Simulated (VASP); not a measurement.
**Lanthanum: La into a neighbouring La vacancy**

How hard is this move in Lanthanum: La into a neighbouring La vacancy? Both ends are relaxed first, then a band of images between them. The start is a cell from a database of measured crystal structures.

Calculated with VASP 6.6.1; PBE; plane waves and PAW (La).

This is a report of a sequence of runs, with most program output left out.

## 1. The host crystal

Symmetry: P6_3/mmc, No. 194, hexagonal system. Conventional cell: a = 3.770 Å, b = 3.770 Å, c = 12.159 Å, α = 90.00°, β = 90.00°, γ = 120.00°. Nearest to La lie 12 La at 3.74 to 3.77 Å. Nearest to La lie 12 La at 3.74 to 3.77 Å.

Structure file:

```cif
data_structure
_symmetry_space_group_name_H-M 'P 1'
_symmetry_Int_Tables_number 1
_cell_length_a 3.7700
_cell_length_b 3.7700
_cell_length_c 12.1590
_cell_angle_alpha 90.000
_cell_angle_beta 90.000
_cell_angle_gamma 120.000
_cell_volume 149.66
loop_
_atom_site_label
_atom_site_type_symbol
_atom_site_fract_x
_atom_site_fract_y
_atom_site_fract_z
_atom_site_occupancy
La1 La 0.66667 0.33333 0.25000 1
La2 La 0.33333 0.66667 0.75000 1
La3 La 0.00000 0.00000 0.50000 1
La4 La 0.00000 0.00000 0.00000 1
```

## 2. Relax the host

First cell and atoms are relaxed at a raised cutoff, so that later runs start from this functional's own cell.

Input file INCAR:

```
SYSTEM = La
PREC = Accurate
ENCUT = 350
EDIFF = 1E-06
NELM = 120
ISMEAR = 1
SIGMA = 0.15
LREAL = .FALSE.
ALGO = Normal
GGA = PE
NBANDS = 28
LASPH = .TRUE.
LORBIT = 11
LWAVE = .FALSE.
LCHARG = .FALSE.
KPAR = 3
IBRION = 2
NSW = 40
ISIF = 3
EDIFFG = -0.02
POTIM = 0.4
```

Input file POSCAR:

```
La
1.0
    3.7700000000      0.0000000000      0.0000000000
   -1.8850000000      3.2649157723      0.0000000000
    0.0000000000      0.0000000000     12.1590000000
La
4
Direct
    0.6666666667      0.3333333333      0.2500000000
    0.3333333333      0.6666666667      0.7500000000
    0.0000000000      0.0000000000      0.5000000000
    0.0000000000      0.0000000000      0.0000000000
```

Input file KPOINTS:

```
Automatic mesh
0
Gamma
7 7 2
0 0 0
```

PAW data sets: La (PBE family, release 64).

The run is started by

```
mpirun -np 3 vasp_std
```

Run time: 53 s. Hardware: 3 MPI ranks of AMD EPYC 9R45, shared host; peak memory 0.64 GiB.

The k-mesh is coarse for a metal. The run keeps the 24 symmetry operations of its start, so it cannot find a distortion of lower symmetry.

The steps of the relaxation:

```csv
step,energy less that of the first step (eV),largest force (eV/Å),pressure (GPa),volume (Å³)
1,0.0000,0.0000,-0.31,149.66
2,-0.0021,0.0000,-0.09,148.42
3,-0.0024,0.0000,0.08,147.49
4,-0.0024,0.0000,0.04,147.70
5,-0.0026,0.0000,0.02,147.80
```

```csv
"conventional cell, symmetrised",before,after,change
a (Å),3.770,3.746,-0.6 %
b (Å),3.770,3.746,-0.6 %
c (Å),12.159,12.164,+0.0 %
volume (Å³/atom),37.42,36.95,-1.2 %
```

The relaxed structure:

```cif
data_structure
_symmetry_space_group_name_H-M 'P 1'
_symmetry_Int_Tables_number 1
_cell_length_a 3.7457
_cell_length_b 3.7457
_cell_length_c 12.1639
_cell_angle_alpha 90.000
_cell_angle_beta 90.000
_cell_angle_gamma 120.000
_cell_volume 147.80
loop_
_atom_site_label
_atom_site_type_symbol
_atom_site_fract_x
_atom_site_fract_y
_atom_site_fract_z
_atom_site_occupancy
La1 La 0.66667 0.33333 0.25000 1
La2 La 0.33333 0.66667 0.75000 1
La3 La 0.00000 0.00000 0.50000 1
La4 La 0.00000 0.00000 0.00000 1
```

This step gave:

| Item | Value |
| --- | --- |
| electronic cycles | 42 |
| electrons | 44 |
| free energy (TOTEN) | -19.58 eV |
| energy at zero smearing | -19.58 eV |
| Fermi energy | 7.900 eV |
| labelled metallic, from the levels on this mesh | yes |

The run ended after 5 ionic steps, 0.003 eV below its first step, once forces and stress met EDIFFG = -0.02.

## 3. Relax the start

System of this step: Lanthanum. The cell holds 15 atoms: 15 La. Cell: a = 7.491 Å, b = 7.491 Å, c = 12.164 Å, α = 90.0°, β = 90.0°, γ = 120.0°. It derives from La (Lanthanum). Nearest the centre at fractional (0.167, 0.083, 0.375): La8 at 1.88 Å, La3 at 3.23 Å, La11 at 3.23 Å, La10 at 3.23 Å, La2 at 3.26 Å, La1 at 4.18 Å, La9 at 4.20 Å, La12 at 4.67 Å.

A path needs two true minima; the start is relaxed with symmetry off.

Input file INCAR:

```
SYSTEM = La
PREC = Normal
ENCUT = 280
EDIFF = 1E-05
NELM = 120
ISMEAR = 1
SIGMA = 0.15
LREAL = Auto
ALGO = Fast
GGA = PE
NBANDS = 102
LASPH = .TRUE.
LORBIT = 11
LWAVE = .FALSE.
LCHARG = .FALSE.
NCORE = 3
IBRION = 2
NSW = 60
ISIF = 2
EDIFFG = -0.05
POTIM = 0.4
MAXMIX = 40
ISYM = 0
```

Input file POSCAR:

```
La
1.0
    7.4914007190      0.0000000000      0.0000000000
   -3.7457003594      6.4877433326      0.0000000000
    0.0000000000      0.0000000000     12.1639394081
La
15
Direct
    0.3355223649      0.6691994984      0.2505433060
    0.8312497449      0.1694576397      0.2507339309
    0.8327955312      0.6684581003      0.2505994315
    0.1674957294      0.3334209516      0.7508989078
    0.1644494305      0.8328311249      0.7492072974
    0.6683266493      0.3334557861      0.7495191414
    0.6641827560      0.8325404775      0.7500133874
    0.0012588439      0.0039892571      0.5016552603
   -0.0101497301      0.4941766708      0.4997126390
    0.4992021690      0.0006586050      0.5003573216
    0.5039400196      0.4965719336      0.4993791403
    0.0064504512      0.0019936146      0.0010902116
   -0.0039125474      0.4949194193      0.0002753462
    0.4983992367     -0.0037836024     -0.0011233641
    0.4983514531      0.4970875802     -0.0001615759
```

Input file KPOINTS:

```
Automatic mesh
0
Gamma
3 3 2
0 0 0
```

The run is started by

```
mpirun -np 3 vasp_std
```

Elapsed: 11 min, on 3 MPI ranks; peak memory 0.55 GiB.

This run has no spin polarisation. Its electron count is odd, so without a moment it is a metal by construction.

Relaxation path:

```csv
step,energy less that of the first step (eV),largest force (eV/Å)
1,0.0000,0.2339
2,-0.0101,0.2010
3,-0.0330,0.1103
4,-0.0474,0.1181
5,-0.0478,0.0909
6,-0.0480,0.0883
7,-0.0480,0.0891
8,-0.0519,0.0512
9,-0.0547,0.0275
```

The atoms that moved most (Å):

```csv
atom,dx,dy,dz,length
La8,-0.008,-0.022,-0.075,0.079
La1,-0.062,-0.041,-0.005,0.074
La15,0.013,0.008,0.067,0.069
La11,-0.035,0.013,-0.057,0.068
La12,-0.031,-0.015,0.058,0.067
La10,0.003,-0.022,-0.055,0.059
La14,0.012,0.003,0.058,0.059
La9,0.045,0.030,-0.022,0.059
```

The relaxed structure:

```xyz
15
Lattice="7.4914 0.0000 0.0000 -3.7457 6.4877 0.0000 0.0000 0.0000 12.1639" Properties=species:S:1:pos:R:3 pbc="T T T"
La   -0.0548    4.3003    3.0428
La    5.5900    1.1383    3.0437
La    3.7884    4.3191    3.0464
La   -0.0102    2.1773    9.1256
La   -1.8835    5.3914    9.1265
La    3.7488    2.1597    9.1242
La    1.8791    5.4093    9.1258
La   -0.0136    0.0043    6.0270
La   -1.8818    3.2360    6.0563
La    3.7403   -0.0179    6.0312
La    1.8806    3.2347    6.0178
La    0.0101   -0.0024    0.0711
La   -1.8738    3.2293    0.0281
La    3.7600   -0.0215    0.0441
La    1.8849    3.2329    0.0649
```

Numbers from this step:

* electronic cycles: 182
* electrons: 165
* free energy (TOTEN): -71.6197 eV
* energy at zero smearing: -71.6352 eV
* Fermi energy: 7.226 eV

The run ended after 9 ionic steps, 0.055 eV below its first step, once the forces on the free atoms met EDIFFG = -0.05.

## 4. Relax the end

The end state is relaxed in the same way, so that both ends share their errors.

INCAR is that of step 3.

Input file POSCAR:

```
La
1.0
    7.4914007190      0.0000000000      0.0000000000
   -3.7457003594      6.4877433326      0.0000000000
    0.0000000000      0.0000000000     12.1639394081
La
15
Direct
    0.3336430985      0.6667763696      0.2491675531
    0.8362920952      0.1694138991      0.2505275401
    0.8322766268      0.6689221574      0.2491755302
    0.1673617672      0.3300292956      0.7515035708
    0.1646883211      0.8294837701      0.7494838852
    0.6672315768      0.3341742770      0.7483850822
    0.6640179153      0.8339485997      0.7492325683
    0.3351327682      0.1690080648      0.2472890569
    0.0025667787      0.5037752633      0.4995108051
    0.4989948304      0.0023189691      0.5004167178
    0.5018596594      0.4989357911      0.4975635882
   -0.0009808840     -0.0013743705      0.0012747907
   -0.0019967918      0.4949725223     -0.0019650921
    0.5034072441      0.0020955361     -0.0010526908
    0.5006839928      0.5013735856      0.0007701524
```

KPOINTS is that of step 3.

The run is started by

```
mpirun -np 3 vasp_std
```

Run time: 8.8 min. Hardware: 3 MPI ranks; peak memory 0.55 GiB.

Relaxation path:

```csv
step,energy less that of the first step (eV),largest force (eV/Å)
1,0.0000,0.1018
2,-0.0023,0.0835
3,-0.0074,0.0789
4,-0.0093,0.0702
5,-0.0099,0.0610
6,-0.0098,0.0524
7,-0.0099,0.0588
8,-0.0109,0.0275
```

The atoms that moved most (Å):

```csv
atom,dx,dy,dz,length
La4,-0.009,-0.003,-0.033,0.034
La7,0.032,-0.005,-0.009,0.034
La8,-0.004,-0.015,0.026,0.030
La3,0.024,0.002,0.011,0.027
La13,0.001,0.021,0.016,0.026
La5,-0.012,0.022,0.002,0.025
La11,-0.011,0.006,0.015,0.020
La15,0.002,-0.002,-0.019,0.020
```

The relaxed structure:

```cif
data_structure
_symmetry_space_group_name_H-M 'P 1'
_symmetry_Int_Tables_number 1
_cell_length_a 7.4914
_cell_length_b 7.4914
_cell_length_c 12.1639
_cell_angle_alpha 90.000
_cell_angle_beta 90.000
_cell_angle_gamma 120.000
_cell_volume 591.20
loop_
_atom_site_label
_atom_site_type_symbol
_atom_site_fract_x
_atom_site_fract_y
_atom_site_fract_z
_atom_site_occupancy
La1 La 0.33379 0.66879 0.24946 1
La2 La 0.83486 0.16726 0.25125 1
La3 La 0.83566 0.66929 0.25011 1
La4 La 0.16591 0.32953 0.74880 1
La5 La 0.16469 0.83281 0.74961 1
La6 La 0.66604 0.33342 0.74839 1
La7 La 0.66798 0.83325 0.74848 1
La8 La 0.33349 0.16677 0.24940 1
La9 La 0.00208 0.50282 0.49975 1
La10 La 0.49891 0.00189 0.49940 1
La11 La 0.50084 0.49991 0.49881 1
La12 La 0.99991 0.99835 0.00008 1
La13 La 0.99970 0.49816 0.99938 1
La14 La 0.50049 0.00052 0.99918 1
La15 La 0.50085 0.50109 0.99918 1
```

This step gave:

| Property | Result |
| --- | --- |
| electronic cycles | 141 |
| free energy (TOTEN) | -71.6304 eV |
| energy at zero smearing | -71.6350 eV |
| Fermi energy | 7.230 eV |

The run ended after 8 ionic steps, 0.011 eV below its first step, once the forces on the free atoms met EDIFFG = -0.05.

## 5. Nudged elastic band

Images on a straight line between the ends relax across the path, while springs keep them spaced along it.

Input file INCAR:

```
SYSTEM = La
PREC = Normal
ENCUT = 280
EDIFF = 1E-05
NELM = 120
ISMEAR = 1
SIGMA = 0.15
LREAL = Auto
ALGO = Fast
GGA = PE
NBANDS = 102
LASPH = .TRUE.
LWAVE = .FALSE.
LCHARG = .FALSE.
IMAGES = 3
SPRING = -5
IBRION = 3
POTIM = 0.15
NSW = 60
EDIFFG = -0.05
ISYM = 0
ISIF = 0
SMASS = 1
```

Input file POSCAR:

```
La
1.0
    7.4914007190      0.0000000000      0.0000000000
   -3.7457003594      6.4877433326      0.0000000000
    0.0000000000      0.0000000000     12.1639394081
La
15
Direct
    0.3241078140      0.6628360906      0.2501460003
    0.8339165912      0.1754607777      0.2502267663
    0.8385614719      0.6657312054      0.2504489606
    0.1664415532      0.3356073127      0.7502185477
    0.1640850650      0.8310194764      0.7502909399
    0.6668637659      0.3328918795      0.7501003757
    0.6677191518      0.8337737030      0.7502309493
    0.9985107623      0.0006574502      0.4954822356
    0.9981932846      0.4987881888      0.4978884734
    0.4978991402      0.9972416237      0.4958275755
    0.5003286972      0.4985819550      0.4947213106
    0.0011632808      0.9996293170      0.0058489089
    0.9987518718      0.4977512491      0.0023129684
    0.5002587328      0.9966933334      0.0036236720
    0.5007609197      0.4983134942      0.0053326971
```

KPOINTS is that of step 4.

Input file 00/POSCAR:

```
La
1.0
    7.4914007190      0.0000000000      0.0000000000
   -3.7457003594      6.4877433326      0.0000000000
    0.0000000000      0.0000000000     12.1639394081
La
15
Direct
    0.3241078140      0.6628360906      0.2501460003
    0.8339165912      0.1754607777      0.2502267663
    0.8385614719      0.6657312054      0.2504489606
    0.1664415532      0.3356073127      0.7502185477
    0.1640850650      0.8310194764      0.7502909399
    0.6668637659      0.3328918795      0.7501003757
    0.6677191518      0.8337737030      0.7502309493
    0.9985107623      0.0006574502      0.4954822356
    0.9981932846      0.4987881888      0.4978884734
    0.4978991402      0.9972416237      0.4958275755
    0.5003286972      0.4985819550      0.4947213106
    0.0011632808      0.9996293170      0.0058489089
    0.9987518718      0.4977512491      0.0023129684
    0.5002587328      0.9966933334      0.0036236720
    0.5007609197      0.4983134942      0.0053326971
```

Input file 01/POSCAR:

```
La
1.0
    7.4914007190      0.0000000000      0.0000000000
   -3.7457003594      6.4877433326      0.0000000000
    0.0000000000      0.0000000000     12.1639394081
La
15
Direct
    0.3265278002      0.6643236491      0.2499737248
    0.8341516008      0.1734103026      0.2504827926
    0.8378355997      0.6666199445      0.2503631486
    0.1663081046      0.3340890900      0.7498634490
    0.1642371780      0.8314664608      0.7501218929
    0.6666573073      0.3330243658      0.7496718492
    0.6677841428      0.8336440233      0.7497943568
    1.0822549948      0.0421848740      0.4339615433
    0.9991660878      0.4997960407      0.4983546294
    0.4981508221      0.9984038797      0.4967218767
    0.5004568108      0.4989139606      0.4957433650
    0.0008492660      0.9993095586      0.0044073731
    0.9989892241      0.4978531743      0.0015787833
    0.5003153596      0.9976498592      0.0025120984
    0.5007820276      0.4990070420      0.0037951675
```

Input file 02/POSCAR:

```
La
1.0
    7.4914007190      0.0000000000      0.0000000000
   -3.7457003594      6.4877433326      0.0000000000
    0.0000000000      0.0000000000     12.1639394081
La
15
Direct
    0.3289477864      0.6658112076      0.2498014493
    0.8343866105      0.1713598276      0.2507388189
    0.8371097275      0.6675086836      0.2502773366
    0.1661746561      0.3325708673      0.7495083504
    0.1643892910      0.8319134452      0.7499528458
    0.6664508487      0.3331568522      0.7492433226
    0.6678491339      0.8335143436      0.7493577642
    1.1659992274      0.0837122978      0.3724408510
    1.0001388911      0.5008038926      0.4988207855
    0.4984025040      0.9995661356      0.4976161780
    0.5005849244      0.4992459663      0.4967654193
    0.0005352513      0.9989898001      0.0029658373
    0.9992265764      0.4979550995      0.0008445981
    0.5003719863      0.9986063850      0.0014005249
    0.5008031356      0.4997005897      0.0022576380
```

Input file 03/POSCAR:

```
La
1.0
    7.4914007190      0.0000000000      0.0000000000
   -3.7457003594      6.4877433326      0.0000000000
    0.0000000000      0.0000000000     12.1639394081
La
15
Direct
    0.3313677725      0.6672987662      0.2496291738
    0.8346216202      0.1693093525      0.2509948451
    0.8363838553      0.6683974227      0.2501915247
    0.1660412075      0.3310526446      0.7491532517
    0.1645414039      0.8323604297      0.7497837988
    0.6662443901      0.3332893385      0.7488147960
    0.6679141250      0.8333846638      0.7489211716
    1.2497434600      0.1252397216      0.3109201587
    1.0011116944      0.5018117444      0.4992869416
    0.4986541858      1.0007283916      0.4985104792
    0.5007130381      0.4995779720      0.4977874736
    0.0002212365      0.9986700416      0.0015243015
    0.9994639286      0.4980570247      0.0001104130
    0.5004286130      0.9995629107      0.0002889513
    0.5008242436      0.5003941375      0.0007201084
```

Input file 04/POSCAR:

```
La
1.0
    7.4914007190      0.0000000000      0.0000000000
   -3.7457003594      6.4877433326      0.0000000000
    0.0000000000      0.0000000000     12.1639394081
La
15
Direct
    0.3337877587      0.6687863247      0.2494568983
    0.8348566298      0.1672588774      0.2512508714
    0.8356579831      0.6692861618      0.2501057127
    0.1659077590      0.3295344219      0.7487981530
    0.1646935169      0.8328074141      0.7496147518
    0.6660379315      0.3334218248      0.7483862695
    0.6679791160      0.8332549841      0.7484845791
    1.3334876925      0.1667671454      0.2493994664
    1.0020844976      0.5028195963      0.4997530976
    0.4989058677      1.0018906476      0.4994047804
    0.5008411517      0.4999099776      0.4988095280
   -0.0000927782      0.9983502832      0.0000827657
    0.9997012809      0.4981589499     -0.0006237722
    0.5004852398      1.0005194365     -0.0008226223
    0.5008453515      0.5010876852     -0.0008174212
```

The run is started by

```
mpirun -np 3 vasp_std
```

It took 2.3 h on 3 MPI ranks; peak memory 0.98 GiB.

The band used up its steps before its forces met the threshold, so no barrier is taken from it.

## 6. Summary of results

| Quantity | Value |
| --- | --- |
| result | none |

In words: The session ends without its result: «nudged elastic band» used up its steps.

## Converging the band

The elastic band in step 5 stopped after 60 ionic steps without meeting its force threshold of 0.05 eV/Å, because NSW = 60 allowed no more. The sign is a missing line: its log doesn't end with «reached required accuracy». So its path isn't yet the one of least energy.

The new tries, beside the failed run:

| run | outcome | wall time |
| --- | --- | --- |
| first run | not converged after 60 ionic steps | 2.3 h |
| more ionic steps | converged after 82 ionic steps | 88 min |

The first run was on 3 MPI ranks of AMD EPYC 9R45 (Zen 5), shared host. The rerun used another build of VASP 6.6.1, on 30 MPI ranks of AMD EPYC (Zen 4) in a virtual machine, shared host. The input that worked differs from the first in these lines:

```diff
-NSW = 60
+NSW = 300
```

VASP rounds the bands to 110 for these ranks. Started by `mpirun -np 30 vasp_std`, it ends with:

```text
RMM:   2    -0.716128356299E+02   -0.84775E-04   -0.86445E-04  2874   0.185E-01    0.155E-02
RMM:   3    -0.716128704875E+02   -0.34858E-04   -0.34480E-04  2793   0.620E-02    0.197E-02
RMM:   4    -0.716128764449E+02   -0.59575E-05   -0.64686E-05  1984   0.392E-02
  82 F= -.71612876E+02 E0= -.71615676E+02  d E =-.171237E-03
damped:  g(F)=  0.451E-03 g(S)=  0.000E+00 dE (1.order)=-0.966E-03
 reached required accuracy - stopping structural energy minimisation
```

The images between the ends now lie at +0.019, +0.104 and +0.025 eV from the start, where the unfinished band had +0.026, +0.128 and +0.042 eV.

[Lines on the potential files, build, host, timing and source positions are cut from VASP's logs without a mark.]

[Logs are printed without paths, hosts, clocks, repeated set-up lines and the standing remarks that a program may print on its own settings, such as how far it seeks lower states.]

[Hosts, paths, dates, database ids (printed as entryN), source tags and the programs' standing remarks are cut or masked in the printed files.]

[Runs that stopped without an error message from VASP are left out.]
